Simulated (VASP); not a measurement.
A run of VASP 6.6.1 is set up as follows.

The input INCAR:

```
SYSTEM = Mg
PREC = Accurate
ENCUT = 600
EDIFF = 1E-6
ISMEAR = -5
SIGMA = 0.1
LREAL = .FALSE.
LASPH = .TRUE.
NELM = 120
ALGO = Normal
ISIF = 2
LWAVE = .FALSE.
LCHARG = .TRUE.
GGA = PE
LELF = .TRUE.
LVHAR = .TRUE.
ISYM = 0
NBANDS = 17
GGA_COMPAT = .FALSE.
```

The input KPOINTS:

```
regular mesh
0
G
  18 18 8
  0 0 0
```

POSCAR

```
Mg
1.0
    3.2084666627      0.0000000000      0.0000000000
   -1.6042333313      2.7786136371      0.0000000000
    0.0000000000      0.0000000000      5.1442217556
Mg
2
Direct
    0.3333333333      0.6666666667      0.2500000000
    0.6666666667      0.3333333333      0.7500000000
```

Potentials or basis: VASP PAW PBE potentials, release 64 (Mg_sv).

Run with:

```console
$ cat potpaw_PBE.64/Mg_sv/POTCAR > POTCAR
$ mpirun -np 1 vasp_std > vasp.out
```

**Question.** Estimate the band gap on the k mesh.

**Answer.** Zero (bands 10 and 11 overlap by 2.14 eV).

**Question.** Predict the pressure.

**Answer.** -0.5 GPa.

Stress tensor (GPa, compression positive):
```
-0.56 -0.01 -0.04
-0.01 -0.57  0.03
-0.04  0.03 -0.26
```

Caveat: the cutoff is under 1.25 times the usual one of these potentials, so pressure, stress and relaxed cells hold a basis-set (Pulay) error; tetrahedron occupations give inexact forces and stress in metals.

A closer look at the VASP input:

A setting needs another look in the VASP run above. ENCUT = 600 eV leaves little margin over the default cutoff (ENMAX) of the Mg_sv potential. An incomplete basis shows most in the stress, where it acts as a false pressure (Pulay stress), and so also in a relaxed cell. The usual choice for stresses is about 1.3 times the largest ENMAX.

The run was repeated with this line in the INCAR, all else as before:

```
ENCUT = 650
```

|  | first run | second run |
| --- | --- | --- |
| pressure (GPa) | -0.46 | -0.69 |

With the change the pressure falls by 0.23 GPa. As far as this setting goes, the second run's values are the better ones. The other settings and the input cell are as before, and weren't tested.

Both runs used VASP 6.6.1, the later one in a build with local bug fixes that don't change this comparison. The second took 27 min on one core of an Intel Xeon Platinum 8375C, on a shared host.
